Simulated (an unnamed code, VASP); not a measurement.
# Te2Mo in two plane-wave programs, part 2 of 3

Wanted: the spread between two codes on one cell, functional and k mesh. The cell is taken from a series of runs on this material, whose earlier steps may have relaxed, scaled, displaced or heated it; both programs get it as it stands.

VASP 6.6.1 and the unnamed code.

So far: The starting structure; VASP: zone-centre phonons, PBEsol, pair 1.

**3. The unnamed code: zone-centre phonons, PBEsol, pair 1**

Level of this step: the unnamed code beside VASP: Kohn-Sham DFT, plane waves, PBEsol (unnamed code).

The unnamed code runs on its PAW soft_1 files.

The same cell, functional and mesh now go to the unnamed code, which takes its cutoff from its data sets.

Contents of input.yaml:

```yaml
crystal:
  lattice:
    - [3.4909760873, 0.0, 0.0]
    - [-1.7454880436, 2.9930412359, 0.0]
    - [0.0, 0.0, 31.0]
  atoms:
    - { symbol: Mo, position: [0.3327812693, 0.6655625387, 0.3225806452] }
    - { symbol: Te, position: [0.6669426987, 0.3338853973, 0.3809742316] }
    - { symbol: Te, position: [0.6669426987, 0.3338853973, 0.2641870588] }
  periodic: [true, true, false]
kpoints:
  mp_grid: { grid: [9, 9, 1] }
hamiltonian:
  xc: pbesol
  pseudopotentials: { kind: paw, paw: { folder: soft_1 }, xc_functional: pbe }
scf:
  occupations: { method: fixed }
output:
  eigenvalues: true
phonons:
  method: dfpt
```

Launch:

```sh
$ dft run input.yaml --threads 4 --pin off --max-ram 16384MiB --backend cpu --events-out ev --progress --plain --runs-dir out
```

Numbers of over 12 decimals in the logs are rounded to 6 here.

The log of the run:

```text
Warning: crystal.symmetry: narrowed to the stabiliser of the run's FFT grids — unitary ops 4 → 2. A phonons.method: dfpt run fills in the rows of the dynamical matrix that it does not solve by its symmetry operations, which is exact only for operations that map its FFT grids onto themselves: filled in by any other, the frequencies could depend on the order in which like atoms are typed, or, by more than the grids' own error, on where the crystal sits among the grids' points. Excluded: 2 operations. The run can therefore solve more perturbations, solve them on more k-points, or both, and cost more. [rest of the remark cut]
Engine: dft, aarch64-unknown-linux-gnu
Pseudopotentials: kind: paw
Pseudopotential: Mo, paw, valence charge 14, recommended cutoff 420 eV (normal), soft_1/Mo.paw
Pseudopotential: Te, paw, valence charge 16, recommended cutoff 420 eV (normal), soft_1/Te.paw
Functional definition: PBEsol
  exchange = pbesol_x
  correlation = pbesol_c
Crystal: 3 atoms, lattice volume = 323.908 Å³
Basis set: ecut = 420 eV, 6301 PW (Γ), exchange–correlation on 48×48×432 points (8 copies of the dense FFT grid, shifted against one another)
Bands: 28, of which v1, the nominal top of the filled ones, is band 23 counted from 1 (22 counted from 0)
Symmetry: 4 space group operations
k-points: 25 of 81 (irreducible under 2 space group operations, time reversal used)
Non-local potential: Mo, projectors of the file, l = 0: 3, l = 1: 2, l = 2: 2, l = 3: 1
Non-local potential: Te, projectors of the file, l = 0: 2, l = 1: 2, l = 2: 2, l = 3: 1
PAW form: soft (Blöchl's): semilocal exchange-correlation on the pseudo side does not see the compensation charge
PAW frozen core: Mo, regenerated for the run's functional, and the local potential with it (the file was generated under x = pbe(κ = 0.804, μ = 0.219515), c = pbe(β = 0.066725))
PAW frozen core: Te, regenerated for the run's functional, and the local potential with it (the file was generated under x = pbe(κ = 0.804, μ = 0.219515), c = pbe(β = 0.066725))
PAW one-centre angular grid: Mo, 590 points (default); XC on 64 Gauss nodes
PAW one-centre angular grid: Te, 590 points (default); XC on 64 Gauss nodes
Initial density: superposition of atomic densities (neutral atoms: chi_scale 0, normalization atom)
Initial wavefunctions: pseudopotential atomic-orbital guess
Functional: x = pbesol(κ = 0.804, μ = 0.123457), c = pbesol(β = 0.046)
SCF iter   1: F=—  HF=-18702.222068 eV  |F-HF|=—  |Δ(HF+E_count)|=         —  Δρ=2.39e-2  dr2=2.50e0  ethr=3.10e-3  ⟨swp⟩=7.5  Hψ=3569  notcnv=0  defer=68
preconditioner: auto → Resta (q_TF=auto, 1.971 Å⁻¹)  ε∞=2.2  [insulator: Δε(μ)=1.298 eV  Ē_g=7.842 eV  n_scr=18 (ndim 8)  ℏωp=8.8 eV  f_vac=0.743  ε∞_Penn≈2.2  vacuum switching on, ρ_ref=4.5e-3 e/Å³]
SCF iter   2: F=—  HF=-18701.704567 eV  |F-HF|=—  |Δ(HF+E_count)|=   5.18e-1  Δρ=1.23e-2  dr2=1.83e0  ethr=3.10e-3  ⟨swp⟩=4.0  Hψ=1631  notcnv=0  defer=69
SCF iter   3: F=—  HF=-18701.574420 eV  |F-HF|=—  |Δ(HF+E_count)|=   1.30e-1  Δρ=1.03e-2  dr2=7.44e-1  ethr=3.10e-3  ⟨swp⟩=3.6  Hψ=1073  notcnv=0  defer=72
SCF iter   4: F=—  HF=-18701.496508 eV  |F-HF|=—  |Δ(HF+E_count)|=   7.79e-2  Δρ=5.14e-3  dr2=1.53e-1  ethr=1.62e-3  ⟨swp⟩=2.2  Hψ=1016  notcnv=0  defer=71
SCF iter   5: F=—  HF=-18701.481643 eV  |F-HF|=—  |Δ(HF+E_count)|=   1.49e-2  Δρ=7.09e-4  dr2=1.18e-3  ethr=3.33e-4  ⟨swp⟩=3.0  Hψ=1112  notcnv=0  defer=75
SCF iter   6: F=—  HF=-18701.482276 eV  |F-HF|=—  |Δ(HF+E_count)|=   6.34e-4  Δρ=4.43e-4  dr2=5.92e-4  ethr=2.57e-6  ⟨swp⟩=3.8  Hψ=1607  notcnv=0  defer=75
SCF iter   7: F=—  HF=-18701.482257 eV  |F-HF|=—  |Δ(HF+E_count)|=   1.98e-5  Δρ=1.72e-4  dr2=8.04e-5  ethr=1.29e-6  ⟨swp⟩=3.0  Hψ=1360  notcnv=0  defer=75
SCF iter   8: F=—  HF=-18701.482232 eV  |F-HF|=—  |Δ(HF+E_count)|=   2.46e-5  Δρ=5.27e-5  dr2=4.76e-6  ethr=1.75e-7  ⟨swp⟩=4.0  Hψ=1630  notcnv=0  defer=75
SCF iter   9: F=—  HF=-18701.482225 eV  |F-HF|=—  |Δ(HF+E_count)|=   6.84e-6  Δρ=9.52e-6  dr2=3.35e-7  ethr=1.04e-8  ⟨swp⟩=4.1  Hψ=1641  notcnv=0  defer=75
SCF iter  10: F=—  HF=-18701.482317 eV  |F-HF|=—  |Δ(HF+E_count)|=   9.21e-5  Δρ=5.14e-6  dr2=1.25e-7  ethr=7.29e-10  ⟨swp⟩=3.4  Hψ=1548  notcnv=0  defer=73
SCF iter  11: F=—  HF=-18701.482317 eV  |F-HF|=—  |Δ(HF+E_count)|=   8.63e-9  Δρ=2.27e-6  dr2=1.51e-8  ethr=2.72e-10  ⟨swp⟩=3.0  Hψ=1031  notcnv=0  defer=73
SCF iter  12: F=—  HF=-18701.482317 eV  |F-HF|=—  |Δ(HF+E_count)|=   1.82e-9  Δρ=1.46e-7  dr2=1.02e-10  ethr=3.29e-11  ⟨swp⟩=3.4  Hψ=1426  notcnv=0  defer=73
SCF iter  13: F=-18701.482317 eV  HF=-18701.482317 eV  |F-HF|=1.09e-10  |Δ(HF+E_count)|=  5.82e-11  Δρ=3.65e-8  dr2=5.69e-12  ethr=1.00e-12  ⟨swp⟩=28.9  Hψ=7689  notcnv=0
SCF 1 converged in 13 iterations: F = -18701.482317 eV  dr2 = 5.69e-12
  greatest PAW one-centre occupation: 0.998 electrons in one spin orbital (limit 2), on the Mo atom at site 0 (counted from 0), in its partial waves of l = 0
DFPT response loops at Γ: preconditioner auto → none (the input reference at scf.mixing.eps_inf says where Resta's filter doesn't serve); β = 0.50; Broyden in place of MSR1
SCF converged after 13 iterations
Free energy (F): -18701.482317 eV
Harris-Foulkes:  -18701.482317 eV  (|F-HF|=1.09e-10)
Internal energy: -18701.482317 eV  (E = F + TS)
E sigma→0 (E₀):  -18701.482317 eV
Fermi energy:    -4.905160 eV
--- Per-component energies (eV) ---
  E_band       = -1361.609352
  E_kinetic    = 769.922917
  E_local      = -112264.241161  (includes V_loc(G=0)·N_el)
  E_nonlocal   = 289.403975
  E_hartree    = 55611.814298
  E_xc         = -418.789075
  E_vxc        = -423.753464  (∫ρ·V_xc dr)
  E_paw        = -12343.576131  (= ΣΔE_a)
  E_vpaw       = -956.570557  (= ΣTr[D̂ρ^β])
  E_aug_tail   = 0.000224  (compensation charges beyond the density's cutoff)
  E_ewald      = 49653.023713
  E_core_change = 0.958922  (= ΣΔE_core)
  E_smearing   = -0.000000  (= −TS)
  E_closure    = -0.000000  (closes the sum)
  Σ components = -18701.482317   (vs F -18701.482317, Δ=0.00e0)
--- Band table (eV; the first three rows and the last of 25) ---
  k-point 0: bands = [... 19 lower, -6.4630, -5.7351, -5.6722, -5.5296, -1.6107 (-1.6107°), -1.5422 (-1.5422°), -1.3342 (-1.3342°), -1.2333, ... 1 higher]
  k-point 1: bands = [... 19 lower, -6.4008, -5.9707, -5.6094, -5.5267, -2.2269, -2.1864, -1.7231 (-1.7231°), -1.4788, ... 1 higher]
  k-point 2: bands = [... 19 lower, -6.4779, -5.9939, -5.9582, -5.6840, -3.2529, -2.6427, -2.4660, -1.2615, ... 1 higher]
  k-point 24: bands = [... 19 lower, -7.8200, -7.2322, -6.1618, -5.2580, -3.5557, -3.0728, -2.7676, -1.2534, ... 1 higher]
  ° read free of the cell's end (the report's vacuum.weakly_bound_levels)
--- Phonons (Γ-DFPT): 9 representative perturbations + reference, on 25 of 81 k-points (Σ response iterations 37) ---
  ASR residual: 9.697e-5 → 0.000e0 eV/Å²; symmetrization residual: 4.728e-5 eV/Å²
  The last average, over the group as it would stand without the narrowing to the FFT grids, took up to 8.396e-6 eV/Å² of the zone centre's force constants
  ASR residual per site (eV/Å²): 9.70e-5 7.22e-5 6.67e-5
  Γ frequencies (cm⁻¹): 0.00 0.00 0.00 118.23 118.44 173.40 238.22 239.30 295.82
  non-analytic LO–TO correction: not included (Born effective charges unavailable; polar crystals: no LO–TO splitting at Γ)
```

The job ended after 72 s (4 threads of Arm Neoverse V1, shared host; peak memory 1.2 GiB).

In the SCF lines HF is the Harris–Foulkes energy and dr2 the Hartree energy of the density residual, in eV; the loop may stop once dr2 is under the threshold and the program's other checks hold. Hψ counts applications of the Hamiltonian.

**4. Comparison**

Known differences besides the potentials themselves: fixed occupations in the unnamed code, narrow Gaussian smearing in VASP; the unnamed code cuts the interaction across the vacuum, VASP repeats the sheet with a dipole correction (LDIPOL); the data sets hold 46 valence electrons in the unnamed code (on its PAW soft_1 files) and 26 in VASP; the cutoff is 420 eV in the unnamed code and 500 eV in VASP; the unnamed code makes its cores anew for this functional, VASP keeps those of its PBE data sets. Total energies have different zeros and are not compared.

The two programs side by side:

| quantity | unnamed code | VASP | difference |
| --- | --- | --- | --- |
| frequency 1 of the sorted lists (cm⁻¹) | 0.0 | -111.3 | +111.3 |

That frequency is where the two lists differ most. Here are all the zone-centre modes by rising frequency (cm⁻¹; imaginary ones negative). Three are rigid translations and should lie at zero:

| program | modes |
| --- | --- |
| unnamed code | 0.0, 0.0, 0.0, 118.2, 118.4, 173.4, 238.2, 239.3, 295.8 |
| VASP | -111.3, 0.0, 0.0, 118.3, 118.5, 174.0, 238.2, 239.3, 390.1 |

Not compared: the zone-centre modes one by one (VASP has an acoustic mode far from zero). Where the cell holds vacuum, a pressure given here is an average over it and none of the material.

**5. Other set-ups**

Further runs change the set-up of one program: the unnamed code's method, potentials or start, or VASP's data sets, cutoff or form of LDA. The table gives that difference for each run.

| run | frequency 1 of the sorted lists (cm⁻¹) |
| --- | --- |
| as above | 111 |
| VASP with the data sets Mo and Te_sv_GW and a cutoff of 600 eV | 348 |

**6. VASP: zone-centre phonons, PBEsol, pair 2**

Second derivatives magnify differences that forces hide, and they need a tight electronic threshold.

Contents of INCAR:

```
SYSTEM = Te2Mo
PREC = Accurate
ENCUT = 500
EDIFF = 1E-08
NELM = 120
ISMEAR = 0
SIGMA = 0.01
LREAL = .FALSE.
ALGO = Normal
GGA = PS
NBANDS = 19
LASPH = .TRUE.
LORBIT = 11
LWAVE = .FALSE.
LCHARG = .FALSE.
ISIF = 2
LDIPOL = .TRUE.
IDIPOL = 3
DIPOL = 0.5 0.5 0.323
LVHAR = .TRUE.
IBRION = 8
GGA_COMPAT = .FALSE.
EFERMI = MIDGAP
NELMDL = -8
KPAR = 2
```

Contents of POSCAR:

```
Te2Mo
1.0
    3.4909760873      0.0000000000      0.0000000000
   -1.7454880436      3.0232739756      0.0000000000
    0.0000000000      0.0000000000     31.0000000000
Mo Te
1 2
Direct
    0.3333333333      0.6666666667      0.3225806452
    0.6666666667      0.3333333333      0.3807536595
    0.6666666667      0.3333333333      0.2644076308
```

Contents of KPOINTS:

```
Automatic mesh
0
Gamma
9 9 1
0 0 0
```

Potentials, in the order of the species: Mo_sv and Te (PBE family, release 64).

Launch:

```sh
$ mpirun -np 2 vasp_std
```

The log of the run:

```text
[banner, memory and clock lines left out]
running    2 mpi-ranks, on    1 nodes
[...]
[... a notice as in an earlier step ...]

 LDA part: xc-table for (Slater+PW92), standard interpolation
 POSCAR, INCAR and KPOINTS ok, starting setup
[...]
entering main loop
       N       E                     dE             d eps       ncg     rms          rms(c)
DAV:   1     0.132645380385E+03    0.13265E+03   -0.11941E+04   648   0.963E+02
DAV:   2    -0.994830665632E+01   -0.14259E+03   -0.14059E+03   664   0.193E+02
DAV:   3    -0.201579895577E+02   -0.10210E+02   -0.10131E+02   618   0.461E+01
DAV:   4    -0.203780914369E+02   -0.22010E+00   -0.21952E+00   654   0.692E+00
[...]
DAV:  29    -0.196140988143E+02   -0.30618E-07    0.28683E-09   334   0.560E-05    0.561E-05
DAV:  30    -0.196140988281E+02   -0.13740E-07    0.30180E-09   298   0.242E-05    0.769E-06
DAV:  31    -0.196140988301E+02   -0.19950E-08    0.30583E-09   285   0.106E-05
   1 F= -.19614099E+02 E0= -.19614099E+02  d E =0.000000E+00
[...]
RMM:   9    -0.368818816575E-01    0.30631E-06    0.62367E-08  2663   0.199E-04    0.438E-05
RMM:  10    -0.368819227076E-01   -0.41050E-07   -0.15357E-08  3022   0.627E-05    0.237E-05
RMM:  11    -0.368819140723E-01    0.86352E-08   -0.13176E-08  2860   0.201E-05    0.854E-06
 first order change of Fermi-energy   0.12525E-03
 force on displaced ion       2 direction 1 :  -6.918  -0.001   0.001
 Linear response progress:
  Degree of freedom:   4/  4
       N       E                     dE             d eps       ncg     rms          rms(c)
RMM:   1    -0.119245612079E+00   -0.11925E+00   -0.20326E-02  1175   0.167E+00
RMM:   2    -0.863476624428E-01    0.32898E-01   -0.13728E-02   781   0.557E-01    0.330E-01
RMM:   3    -0.813363544712E-01    0.50113E-02   -0.20550E-02   777   0.443E-01    0.235E-01
RMM:   4    -0.795937072654E-01    0.17426E-02   -0.12949E-03   707   0.164E-01    0.114E-01
[...]
RMM:  24    -0.799875278118E-01   -0.55075E-07   -0.47571E-09   676   0.517E-06    0.414E-07
RMM:  25    -0.799875420940E-01   -0.14282E-07   -0.23347E-09   461   0.399E-06    0.356E-07
RMM:  26    -0.799875500110E-01   -0.79170E-08   -0.50605E-09   460   0.405E-06    0.187E-07
 first order change of Fermi-energy   0.11776E+01
 force on displaced ion       2 direction 3 :  -0.000   0.000  -7.018
 Linear response finished
```

Parts of OUTCAR (step 6):

```text
  Total        0.0485164      0.0485164      0.1034993      0.0000000      0.0000000     -0.0000000
  in kB        0.2375819      0.2375819      0.5068297      0.0000000      0.0000000     -0.0000000
  external PRESSURE =       0.3273311 kB  Pullay stress =       0.0000000 kB

 POSITION                                       TOTAL-FORCE (eV/Angst)
 -----------------------------------------------------------------------------------
     -0.00000      2.01552     10.00000        -0.000000     -0.000000     -0.000000
      1.74549      1.00776     11.80336         0.000000      0.000000      0.031275
      1.74549      1.00776      8.19664         0.000000      0.000000     -0.031275
 -----------------------------------------------------------------------------------
    total drift:                                0.000000     -0.000000      0.000012

[... 2 further parts left out ...]
```

**7. The unnamed code: zone-centre phonons, PBEsol, pair 2**

The same cell, functional and mesh now go to the unnamed code, which takes its cutoff from its data sets.

The cell is taken from a series of runs on this material, whose earlier steps may have relaxed, scaled, displaced or heated it; both programs get it as it stands.

input.yaml, the sections that differ from step 3:

```yaml
crystal:
  lattice:
    - [3.4909760873, 0.0, 0.0]
    - [-1.7454880436, 3.0232739756, 0.0]
    - [0.0, 0.0, 31.0]
  atoms:
    - { symbol: Mo, position: [0.3333333333, 0.6666666667, 0.3225806452] }
    - { symbol: Te, position: [0.6666666667, 0.3333333333, 0.3807536595] }
    - { symbol: Te, position: [0.6666666667, 0.3333333333, 0.2644076308] }
  periodic: [true, true, false]
# kpoints, hamiltonian, scf, output, phonons: as in step 3
```

Launch:

```sh
$ dft run input.yaml --threads 4 --pin off --max-ram 16384MiB --backend cpu --events-out ev --progress --plain --runs-dir out
```

The log of the run:

```text
[...]
Crystal: 3 atoms, lattice volume = 327.179 Å³
Basis set: ecut = 420 eV, 6373 PW (Γ), exchange–correlation on 48×48×432 points (8 copies of the dense FFT grid, shifted against one another)
Bands: 28, of which v1, the nominal top of the filled ones, is band 23 counted from 1 (22 counted from 0)
Symmetry: 12 space group operations
[...]
k-point 24: bands = [... 19 lower, -7.8116, -7.2090, -6.1405, -5.3153, -3.5639, -3.0910, -2.7947, -1.2672, ... 1 higher]
  ° read free of the cell's end (the report's vacuum.weakly_bound_levels)
[...]
ASR residual: 1.250e-4 → 0.000e0 eV/Å²; symmetrization residual: 8.500e-5 eV/Å²
[...]
ASR residual per site (eV/Å²): 8.29e-5 1.25e-4 1.22e-4
  Γ frequencies (cm⁻¹): 0.00 0.00 0.00 118.18 118.18 173.34 238.23 238.23 295.27
[...]
[key lines of the parts left out:]
SCF converged after 13 iterations
Free energy (F): -18701.485408 eV
Fermi energy:    -4.926157 eV
```

The job ended after 52 s (4 threads of Arm Neoverse V1, shared host; peak memory 1.2 GiB).

**8. Differences**

What differs besides the data sets and the points named for the pairs above, as far as they apply: the data sets hold 46 valence electrons in the unnamed code (on its PAW soft_1 files) and 26 in VASP. Total energies have different zeros and are not compared.

Compared:

| quantity | unnamed code | VASP | difference |
| --- | --- | --- | --- |
| frequency 1 of the sorted lists (cm⁻¹) | 0.0 | -110.6 | +110.6 |

That frequency is where the two lists differ most. Here are all the zone-centre modes by rising frequency (cm⁻¹; imaginary ones negative). Three are rigid translations and should lie at zero:

| program | modes |
| --- | --- |
| unnamed code | 0.0, 0.0, 0.0, 118.2, 118.2, 173.3, 238.2, 238.2, 295.3 |
| VASP | -110.6, 0.0, 0.0, 118.2, 118.2, 174.0, 238.3, 238.3, 388.9 |

Not compared: the zone-centre modes one by one (VASP has an acoustic mode far from zero). Where the cell holds vacuum, a pressure given here is an average over it and none of the material.

**Correction: the dipole correction in a response run**

The input of VASP's phonon run in step 6 combines linear response (IBRION = 8) with the dipole correction (LDIPOL). VASP doesn't warn of that, but in this version the combination can spoil the modes that move atoms along the normal. The modes show it: a free slab can be moved in any direction at no cost, so three of them must be zero, yet only two lie within 10 cm⁻¹ of zero.

The rerun leaves the dipole correction out. Changes to INCAR:

```diff
-LDIPOL = .TRUE.
-IDIPOL = 3
-DIPOL = 0.5 0.5 0.323
-LVHAR = .TRUE.
-KPAR = 2
+KPAR = 4
```

KPAR shares the k points among the ranks. Before and after:

| run | LDIPOL |
| --- | --- |
| first run | on |
| rerun | off |
| finite displacements | on |

The modes in cm⁻¹, with imaginary ones negative and each column sorted, so that a row need not be the same vibration throughout:

| no. | first run | rerun | finite displacements | unnamed code, unchanged |
| --- | --- | --- | --- | --- |
| 1 | -110.6 | 0.0 | 0.0 | 0.0 |
| 2 | 0.0 | 0.0 | 0.0 | 0.0 |
| 3 | 0.0 | 0.0 | 0.0 | 0.0 |
| 4 | 118.2 | 118.2 | 118.2 | 118.2 |
| 5 | 118.2 | 118.2 | 118.2 | 118.2 |
| 6 | 174.0 | 174.0 | 174.0 | 173.3 |
| 7 | 238.3 | 238.3 | 238.2 | 238.2 |
| 8 | 238.3 | 238.3 | 238.2 | 238.2 |
| 9 | 388.9 | 296.2 | 296.3 | 295.3 |

Finite displacements (IBRION = 6) are an independent check, and do work with the dipole correction. Row by row, the rerun and that check differ by at most 0.2 cm⁻¹. Differences are taken before rounding. The first run was on 2 MPI ranks of Intel Xeon 6975P-C (Granite Rapids), shared host. The new runs used another build of VASP 6.6.1, on 4 MPI ranks of AMD EPYC (Zen 4) in a virtual machine, shared host.

The same test was made on these other runs of the study (modes are numbered from the lowest):

| run | quantity | first | rerun |
| --- | --- | --- | --- |
| PBEsol phonon run, Mo_sv + Te | mode 1 (cm⁻¹) | -111.3 | 0.0 |
|  | mode 9 (cm⁻¹) | 390.1 | 296.7 |
| PBEsol phonon run, Mo + Te_sv_GW | mode 1 (cm⁻¹) | -347.7 | -0.8 |
|  | mode 9 (cm⁻¹) | 600.6 | 296.4 |

The run with the data sets Mo and Te_sv_GW had the dipole correction on too, so the difference in frequency given for it above doesn't measure what the data sets change. Row by row, its rerun and the unnamed code differ by at most 3.8 cm⁻¹.

Row by row, the first run and the rerun differ most at no. 1 (-110.6 against 0.0 cm⁻¹) and no. 9 (388.9 against 296.2 cm⁻¹). Row by row, the rerun and the unnamed code differ by at most 1.0 cm⁻¹. The new values replace the first ones. Whatever else rests on the first run is still printed as it gave it, and may be off too.

(Part 2 of 3 ends here.)

[Lines on the potential files, build, host, timing and source positions are cut from VASP's logs without a mark.]

[Logs are printed without paths, hosts, clocks, repeated set-up lines and the standing remarks that a program may print on its own settings, such as how far it seeks lower states.]

[Hosts, paths, dates, database ids (printed as entryN), source tags and the programs' standing remarks are cut or masked in the printed files.]

[VASP runs that did not converge can be left out without a line of their own.]
